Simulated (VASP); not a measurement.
# Ba8Zn3O11 in VASP: a series of runs, part 2 of 2

VASP 6.6.1. The steps go on from the part before.

## 3. Single point, PBE

INCAR reads:

```
PREC     = Accurate       # precision mode
ENCUT    = 1000           # plane-wave cutoff, eV
EDIFF    = 1E-6           # SCF threshold, eV
ISMEAR   = -1             # smearing method
SIGMA    = 0.1172         # smearing width, eV
LREAL    = Auto         
LASPH    = True           # aspherical terms in the spheres
NELM     = 120            # most SCF steps
ALGO     = Normal         # electronic algorithm
ISIF     = 2              # what is computed and relaxed
LWAVE    = False          # write WAVECAR
LCHARG   = True           # write CHGCAR
GGA      = PE             # functional
LELF     = True           # ELF
LVHAR    = True         
NBANDS   = 108            # bands
ISYM     = 0            
GGA_COMPAT= False
```

KPOINTS reads:

```
regular mesh
0
Gamma
  1 1 1
```

POSCAR reads:

```
Ba8Zn3O11
1.0
    7.5350960000     -0.0410920000      0.1399040000
   -0.0410920000      7.6639600000     -0.3067190000
    0.1399040000     -0.3067190000      7.2967150000
Ba O Zn
8 11 3
Direct
    0.3328709709      0.1298990187      0.6878365836
    0.6632298290      0.5938523397      0.6389892287
    0.8250571532      0.1166827521      0.5021720077
    0.4245339240      0.6282944446      0.0239878972
    0.9768049689      0.8290191212      0.1595940082
    0.6579138244      0.0056899600      0.9533893599
    0.9833103413      0.3535619082      0.9875753822
    0.3460025720      0.0784140731      0.2652146812
    0.6111163631      0.9249861083      0.6163802739
    0.9059218001      0.7968738110      0.7805381264
    0.1866541219      0.9217742709      0.4765898112
    0.2730548237      0.4304658974      0.1856586981
    0.8407268996      0.4908970758      0.3190262199
    0.2073224979      0.5000937967      0.6717958729
    0.2528265236      0.9207425827      0.9219323767
    0.5085352380      0.3237685881      0.4634853991
    0.6520719359      0.3783960787      0.9430210437
    0.8843900179      0.1218608349      0.1732961110
    0.5906329450      0.8564839129      0.2200129754
    0.1406133658      0.7504756635      0.6855081736
    0.6279761867      0.3860216548      0.2139506333
    0.2773684063      0.4778628157      0.4161622943
```

Potentials or basis: VASP PAW PBE potentials, release 64 (Ba_sv, O_h, Zn).

Run with:

```
> cat potpaw_PBE.64/Ba_sv/POTCAR potpaw_PBE.64/O_h/POTCAR potpaw_PBE.64/Zn/POTCAR > POTCAR
> mpirun -np 1 vasp_gam > vasp.out
```

OUTCAR:

```text
PREC = Accurate
   ENCUT = 1000
   EDIFF = 1E-6
   ISMEAR = -1
   LREAL = Auto
   LASPH = True
   NELM = 120
   ISIF = 2
   GGA = PE
   ISYM = 0

 ion  position               nearest neighbor table
   1  0.333  0.130  0.688-  11 2.41  15 2.49  16 2.62   9 2.65  14 3.02   8 3.08  20 3.24   6 3.37
                            22 3.49   7 3.71   3 3.90   3 4.11   8 4.27   2 4.35   4 4.43
   2  0.663  0.594  0.639-  10 2.58   9 2.59  16 2.63  13 2.71  17 2.87   4 3.27  21 3.39  22 3.46
                             6 3.75  20 3.80   3 3.91   7 4.13   1 4.35   3 4.36   5 4.63
   3  0.825  0.117  0.502-   9 2.35  18 2.43  16 2.92  11 3.12   5 3.37  21 3.45   6 3.65   1 3.90
                             2 3.91   8 4.06   7 4.06   1 4.11   8 4.23   6 4.26   2 4.36   7 4.43
   4  0.425  0.628  0.024-  12 2.27  19 2.52  17 2.60  15 2.77  21 2.89   2 3.27  22 3.32   6 3.43
                            20 3.52   8 3.79   5 3.79   7 3.92   1 4.43   5 4.54   7 4.72   8 4.73
   5  0.977  0.829  0.160-  18 2.35  15 2.78  10 2.83  11 2.89  19 2.93  13 3.08   6 3.25   3 3.37
                             8 3.43  20 3.64   7 3.76   4 3.79   7 4.31   4 4.54   2 4.63
   6  0.658  0.006  0.953-  19 2.37  18 2.50   9 2.53  10 2.69  17 2.87  15 3.13   8 3.23   5 3.25
                            21 3.35   1 3.37   4 3.43   7 3.60   3 3.65   2 3.75   3 4.26
   7  0.983  0.354  0.988-  18 2.42  17 2.54  12 2.70  13 2.75  14 3.09  21 3.10   6 3.60   1 3.71
[... 293 lines left out ...]
    103       6.7137      0.00000
 [bands above 103 left out]

------------------------ aborting loop because EDIFF is reached ----------------------------------------

  FORCE on cell =-STRESS in cart. coord.  units (eV):
  Direction    XX          YY          ZZ          XY          YZ          ZX
  --------------------------------------------------------------------------------------
  -------------------------------------------------------------------------------------
  Total       20.4756950     11.1855525     20.8494613      2.6072165      2.8085222     -1.0297656
  in kB       78.0144469     42.6180741     79.4385336      9.9337557     10.7007505     -3.9235101
  external PRESSURE =      66.6903515 kB  Pullay stress =       0.0000000 kB

 VOLUME and BASIS-vectors are now :
 -----------------------------------------------------------------------------
  energy-cutoff  :     1000.00
  volume of cell :      420.51
      direct lattice vectors                 reciprocal lattice vectors
     7.535096000 -0.041092000  0.139904000     0.132762428  0.000610988 -0.002519845
    -0.041092000  7.663960000 -0.306719000     0.000610988  0.130703536  0.005482437
     0.139904000 -0.306719000  7.296715000    -0.002519845  0.005482437  0.137326743

 POSITION                                       TOTAL-FORCE (eV/Angst)
 -----------------------------------------------------------------------------------
      2.59911      0.77089      5.02568         0.337421      0.286065      1.536887
      5.06250      4.32802      4.57317         0.981643      0.908655     -1.590626
      6.28235      0.70632      3.74385         0.025223      0.515891      0.403537
      3.17644      4.79042      0.04172         0.126390      1.793307     -1.112097
      7.34858      6.26448      1.04690         0.247402     -2.197243     -0.184580
      5.09059     -0.27585      7.04691         0.409329      0.676133     -1.586718
[... 14 lines left out ...]
      4.74593      2.86703      1.53059         1.309612     -0.175043      1.347249
      2.12858      3.52328      2.92885        -0.530176      0.278665      4.454316
 -----------------------------------------------------------------------------------
    total drift:                               -0.183073     -0.325170     -0.175953

  FREE ENERGIE OF THE ION-ELECTRON SYSTEM (eV)
  ---------------------------------------------------
  free  energy   TOTEN  =      -111.7487381477 eV

  energy  without entropy=     -111.7314458965  energy(sigma->0) =     -111.74009202
```

stdout:

```text
POSCAR found type information on POSCAR BaO Zn
 POSCAR found :  3 types and      22 ions
 scaLAPACK will be used
 LDA part: xc-table for (Slater+PW92), standard interpolation
 POSCAR, INCAR and KPOINTS ok, starting setup
 FFT: planning ... GRIDC
 FFT: planning ... GRID_SOFT
 FFT: planning ... GRID
 WAVECAR not read
 entering main loop
```

It took 3 min on 1 thread of Intel Xeon 6975P-C (Granite Rapids), shared host; peak memory 0.98 GiB.

What came out:

```
Free energy   : -111.7487 eV
Pressure      : 6.7 GPa
Largest force : 4.494 eV/Å
```

Forces on the atoms (eV/Å):
```
Ba   0.337  0.286  1.537
Ba   0.982  0.909 -1.591
Ba   0.025  0.516  0.404
Ba   0.126  1.793 -1.112
Ba   0.247 -2.197 -0.185
Ba   0.409  0.676 -1.587
Ba   0.637  0.441  0.547
Ba  -0.086 -0.458 -1.776
O   -1.392  0.077  0.249
O   -0.375 -0.337  1.270
O   -1.632 -1.219  0.248
O   -0.968 -1.280 -2.239
O   -0.194  0.510 -0.091
O    0.544  0.152 -0.356
O    0.429 -0.304  0.718
O    0.420  0.119 -1.549
O   -0.408 -0.248 -0.036
O    0.454  0.364  0.051
O   -0.075 -0.739 -0.420
Zn  -0.261  0.834  0.115
Zn   1.310 -0.175  1.347
Zn  -0.530  0.279  4.454
```

Stress tensor (GPa, compression positive):
```
 7.80  0.99 -0.39
 0.99  4.26  1.07
-0.39  1.07  7.94
```

Levels at points of the mesh, in eV from the Fermi level:
```
           k point  band 88  band 89  band 90  band 91  band 92  band 93  band 94  band 95
(0.00, 0.00, 0.00)    -1.41    -1.23    -1.01    -0.60     0.60     1.75     2.04     2.22
```

Caveat: the k points lie up to 0.86 Å⁻¹ apart, too coarse for converged energies, forces and pressures; the atoms stand as in a frame of molecular dynamics; spin-orbit coupling is left out, which moves the levels of the heavy elements.

## 4. Single point, PBE

INCAR reads:

```
SYSTEM = Ba8Zn3O11
PREC = Accurate
ENCUT = 1000
EDIFF = 1E-6
ISMEAR = -1
SIGMA = 0.05
LREAL = Auto
LASPH = .TRUE.
NELM = 120
ALGO = Normal
ISIF = 2
LWAVE = .FALSE.
LCHARG = .FALSE.
GGA = PE
NBANDS = 108
ISYM = 0
GGA_COMPAT = .FALSE.
```

KPOINTS reads:

```
regular mesh
0
G
  1 1 1
  0 0 0
```

POSCAR reads:

```
Ba8Zn3O11
1.0
    7.5350960000     -0.0410920000      0.1399040000
   -0.0410920000      7.6639600000     -0.3067190000
    0.1399040000     -0.3067190000      7.2967150000
Ba O Zn
8 11 3
Direct
    0.3033018693      0.1063191540      0.7570560122
    0.6723357563      0.6364031604      0.5875858492
    0.7632875747      0.1041856514      0.4898576598
    0.4353739848      0.6452516359      0.0062250444
    0.9508055485      0.7792826653      0.2243052251
    0.7474247404      0.0061330912      0.9570766331
    1.0210152622      0.3843112597      0.0355751110
    0.3021779160      0.0779234574      0.2837618991
    0.5639511005      0.9258806576      0.6747884733
    0.8132096664      0.6526536116      0.8815683466
   -0.0176756865      0.8861334113      0.5945290248
    0.2469768319      0.5186935085      0.2642598906
    0.7791010136      0.4840692543      0.2766785998
    0.2176447897      0.5140835417      0.7535048050
    0.2043780377      0.8700863367      0.9831917111
    0.4669192908      0.3021772640      0.5008747953
    0.4705357429      0.2182680547      1.0401780975
    0.9681625005      0.1281265548      0.1974610550
    0.5927123367      0.8853421660      0.1957922760
    0.0574490526      0.7260261772      0.7756085678
    0.5761277870      0.3636001164      0.2374404759
    0.2589832550      0.4881481426      0.5022893887
```

Run with:

```
> cat potpaw_PBE.64/Ba_sv/POTCAR potpaw_PBE.64/O_h/POTCAR potpaw_PBE.64/Zn/POTCAR > POTCAR
> mpirun -np 1 vasp_gam > vasp.out
```

It took 5.7 min on 1 thread of Intel Xeon Platinum 8259CL at 2.50GHz (Skylake/Cascade Lake), shared host; peak memory 0.93 GiB.

Results (log left out):

| Item | Value |
| --- | --- |
| Free energy | -115.9162 eV |
| Pressure | 6.3 GPa |
| Largest force | 1.506 eV/Å |

Forces in eV/Å, atoms in the order of the input:
```
Ba  -0.057 -0.441  0.259
Ba  -0.350 -0.604 -0.403
Ba   0.009  1.046 -0.431
Ba   0.675 -0.212  0.108
Ba   0.651 -0.604  0.550
Ba   0.012  0.809 -0.991
Ba  -0.292  0.353  0.006
Ba  -0.315 -1.117 -0.393
O   -1.029  0.214  0.106
O    0.938 -0.301  0.535
O    0.627 -0.139 -0.172
O   -0.285  0.454 -0.840
O    0.394  0.473  0.014
O   -0.424 -0.162 -0.457
O   -0.791 -0.404 -0.423
O    0.313  0.563 -0.477
O    0.255  1.085 -0.104
O    0.099 -0.436  0.652
O    0.166 -0.063  1.496
Zn   0.074  0.535  0.234
Zn  -0.918 -0.751 -0.079
Zn   0.247 -0.297  0.810
```

Stress tensor (GPa, compression positive):
```
 4.25 -0.88 -1.66
-0.88  7.34  0.43
-1.66  0.43  7.28
```

Levels at points of the mesh, in eV from the Fermi level:
| k point | band 87 | band 88 | band 89 | band 90 | band 91 | band 92 | band 93 | band 94 | band 95 | band 96 |
| --- | --- | --- | --- | --- | --- | --- | --- | --- | --- | --- |
| (0.00, 0.00, 0.00) | -1.51 | -1.39 | -1.21 | -1.12 | -1.01 | 1.00 | 2.03 | 2.54 | 2.64 | 2.76 |

Caveat: the k points lie up to 0.86 Å⁻¹ apart, too coarse for converged energies, forces and pressures; the atoms stand as in a frame of molecular dynamics; spin-orbit coupling is left out, which moves the levels of the heavy elements.

## 5. Summary

```tsv
cell	smearing	pressure (GPa)	largest force (eV/Å)
as given, atomic positions A	fermi-dirac 0.293 eV	15.0	7.36
as given, atomic positions B	fermi-dirac 0.1172 eV	6.7	4.49
as given, atomic positions C	fermi-dirac 0.05 eV	6.3	1.51
```

Alike in all rows: task single point; level PBE; potentials or basis VASP PAW PBE potentials, release 64 (Ba_sv, O_h, Zn); no spin polarisation; k mesh 1 × 1 × 1; cutoff (eV) 1000.

Caveats: all runs use coarse meshes; the atoms stand as in a frame of molecular dynamics; spin-orbit coupling is left out, which moves the levels of the heavy elements; so wide a smearing shifts energies and pressures (at least some runs).

Absolute energies hang on the potentials; compare differences alone.

A closer look at the VASP input:

A setting needs another look in the VASP runs behind these results. LREAL evaluates the projectors on a real-space grid. That approximation is meant to save time in large cells, and LREAL = .FALSE. avoids its error.

The runs in the next table were repeated with the change shown and all else as before.

| run | change | quantity | first run | second run |
| --- | --- | --- | --- | --- |
| step 3: Ba8Zn3O11, PBE, 1×1×1 mesh, SIGMA 0.1172, LELF .TRUE., LVHAR .TRUE. | LREAL Auto → .FALSE. | pressure (GPa) | 6.67 | 7.44 |
| Ba8Zn3O11, PBE, 1×1×1 mesh, SIGMA 0.293; its input isn't in this part, but step 5 uses its results | LREAL Auto → .FALSE. | pressure (GPa) | 15.01 | 15.79 |
| step 4: Ba8Zn3O11, PBE, 1×1×1 mesh, SIGMA 0.05 | LREAL Auto → .FALSE. | pressure (GPa) | 6.29 | 7.03 |

As far as this setting goes, the second runs' values are the better ones. The other settings and the input cells are as before, and weren't tested. What the text above works out from the first values needs another look.

All runs used VASP 6.6.1, the later ones in a build with local bug fixes that don't change this comparison. The second runs took 175 s to 289 s each on one core of an Intel Xeon, on a shared host.
